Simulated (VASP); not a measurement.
## BAs: dielectric tensor with HSE06

The system is BAs.

```
B As
1.0
     0.00000    2.38890    2.38890
     2.38890    0.00000    2.38890
     2.38890    2.38890    0.00000
B As
1 1
Direct
  0.00000 0.00000 0.00000
  0.25000 0.25000 0.25000
```

The cell was built by a generator and needn't be a form met in nature.

```
Program                            : VASP 6.6.1
Task                               : dielectric tensor
Functional                         : HSE06
Potentials or basis                : VASP PAW PBE potentials, release 64 (B, As)
Cutoff                             : 520 eV
k mesh                             : 8 × 8 × 8
Occupations                        : gaussian, width 0.02 eV
Spin                               : no spin polarisation
Grid for exact exchange (PRECFOCK) : Fast
Screening parameter                : 0.2 1/A
Further INCAR settings             : ALGO = Normal; EDIFF = 1e-08
```

The band gap on the k mesh is 1.86 eV, indirect (least direct gap 4.13 eV), the electronic dielectric tensor (diagonal) is 8.85 and the born charges (mean of the diagonal) is B -0.43; As +0.43 e.

Levels at points of the mesh, in eV from the valence-band top:
| k point | band 1 | band 2 | band 3 | band 4 | band 5 | band 6 | band 7 | band 8 |
| --- | --- | --- | --- | --- | --- | --- | --- | --- |
| (0.00, 0.00, 0.00) | -16.96 | 0.00 | 0.00 | 0.00 | 4.13 | 4.13 | 4.13 | 5.88 |
| (0.50, 0.00, 0.00) | -13.77 | -9.70 | -1.99 | -1.99 | 3.57 | 5.71 | 5.71 | 10.03 |
| (0.50, 0.50, 0.00) | -12.27 | -9.49 | -4.46 | -4.46 | 2.09 | 2.16 | 12.95 | 12.95 |

Electronic dielectric tensor:
```
8.85 0.00 0.00
0.00 8.85 0.00
0.00 0.00 8.85
```

Born effective charge tensors (e):
atom 1, B
```
-0.43  0.00  0.00
 0.00 -0.43  0.00
 0.00  0.00 -0.43
```
atom 2, As
```
0.43 0.00 0.00
0.00 0.43 0.00
0.00 0.00 0.43
```

Dipole moments of the cell (e·Å, modulo the quantum; the electronic one includes what the last applied field induces): ionic 5.972, 5.972, 5.972; electronic 0.004, 0.004, 0.015

It took 18 min on 8 MPI ranks on Intel(R) Xeon(R) 6975P-C (Granite Rapids), with other jobs on the host, peak memory 0.46 GiB a rank.

 A k mesh can miss the band edges.

The calculation was started with:

```sh
cat potpaw_PBE.64/B/POTCAR potpaw_PBE.64/As/POTCAR > POTCAR
cp INCAR.step1 INCAR
mpirun -np 8 vasp_std > vasp.out
cp INCAR.step2 INCAR
mpirun -np 8 vasp_std > vasp.out
```

A closer look at the VASP input:

There is a warning in the output of the VASP run above:

```
One or more components of EFIELD_PEAD are too large for comfort. In
all probability, you are too near to the onset of Zener tunneling.
Possible SOLUTIONS:
) Choose a smaller electric field.
) Use a less dense grid of k-points.
```

The finite field is too strong for this gap and k mesh. Near the onset of Zener tunnelling the polarised state is no longer stable, and the response needn't be linear. A weaker field also needs a tight EDIFF, as the signal shrinks with it.

The run was repeated with this line in the INCAR, and nothing else changed:

```
EFIELD_PEAD = 0.002 0.002 0.002
```

The warning no longer appears.

|  | first run | second run |
| --- | --- | --- |
| electronic dielectric constant, mean of the diagonal | 8.85 | 8.78 |
| largest Born charge in size, mean of the diagonal (e) | 0.43 | 0.46 |

With the change the largest Born charge rises by 0.03 e. The weaker field's signal is nearer the noise of the electronic convergence, so the difference is a guide to the uncertainty rather than a correction.

Both runs used VASP 6.6.1, the later one in a build with local bug fixes that don't change this comparison. The second took 140 min on one core of an Intel Xeon 6975P-C, on a shared host.
